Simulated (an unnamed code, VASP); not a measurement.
**In2Ge: VASP beside the unnamed code**

```xyz
3
Lattice="3.2186 0.0000 0.0000 -1.6093 2.7874 0.0000 0.0000 0.0000 7.8839" Properties=species:S:1:pos:R:3 pbc="T T T"
In    0.0000    1.8583    5.2560
In    1.6093    0.9291    2.6280
Ge    0.0000    0.0000    0.0000
```

Alike in both runs: task relaxation of cell and atoms; functional PBE; k mesh 6 × 6 × 2; occupations gaussian, width 0.1 eV; no spin polarisation.

|  | VASP | unnamed code |
| --- | --- | --- |
| version | VASP 6.6.1 | unnamed code |
| potentials or method | VASP PAW PBE potentials, release 64 (In_d, Ge_d) | scalar-relativistic, plane waves, PAW |
| plane-wave cutoff (eV) | 600 | 420 |
| valence electrons in the cell | 40 | 40 |

The unnamed code gave:

```
gap on the k mesh at the Fermi level, each at its own relaxed structure (eV)  : none
relaxed volume (Å³/atom)                                                      : 25.00
relaxed length of the cell vector where the two differ most in proportion (Å) : 7.406
```

Task: Which values does VASP return?

Result: gap on the k mesh at the Fermi level, each at its own relaxed structure (eV): none; relaxed volume (Å³/atom): 25.02; relaxed length of the cell vector where the two differ most in proportion (Å): 7.306.

A gap of «none» marks a metal or a gap that the smearing closes.

The k mesh is coarse, so the values compare programs but aren't converged. Noted on VASP's run: too few bands were computed for a metal, which may touch its energy and stress.

Time and hardware:

- unnamed code: 25 s of wall time on 1 thread of an Intel Xeon at 2.5 GHz (Skylake/Cascade Lake), started by `dft run input.yaml --threads 1 --pin off --max-ram 2560MiB --backend cpu --events-out ev --progress --plain --runs-dir out`.

Each run was timed once on a shared host, so it is rough. The unnamed code's time covers its whole relaxation, of 6 steps. The unnamed code was a development build.

A closer look at the VASP input:

There is a warning in the output of the VASP run above:

```
Your highest band is occupied at some k-points! Unless you are
performing a calculation for an insulator or semiconductor, without
unoccupied bands, you have included TOO FEW BANDS!! Please increase
the parameter NBANDS in file INCAR to ensure that the highest band
is unoccupied at all k-points. It is always recommended to include
a few unoccupied bands to accelerate the convergence of
molecular-dynamics runs (even for insulators or semiconductors),
since the presence of unoccupied bands improves wavefunction
prediction and helps to suppress 'band-crossings'.
```

With 24 bands the highest one wasn't always empty. A run without an empty band can't tell whether further states should be occupied, and if they should, its results are off.

So the calculation was run again with this line in the INCAR, all else as before:

```
NBANDS = 34
```

The warning no longer appears.

|  | first run | second run |
| --- | --- | --- |
| relaxed volume per atom (Å³) | 25.02 | 24.99 |
| relaxed length of the third cell vector (Å) | 7.306 | 7.304 |

Here the values hardly move, which could only be known by checking.

Both runs used VASP 6.6.1, the later one in a build with local bug fixes.
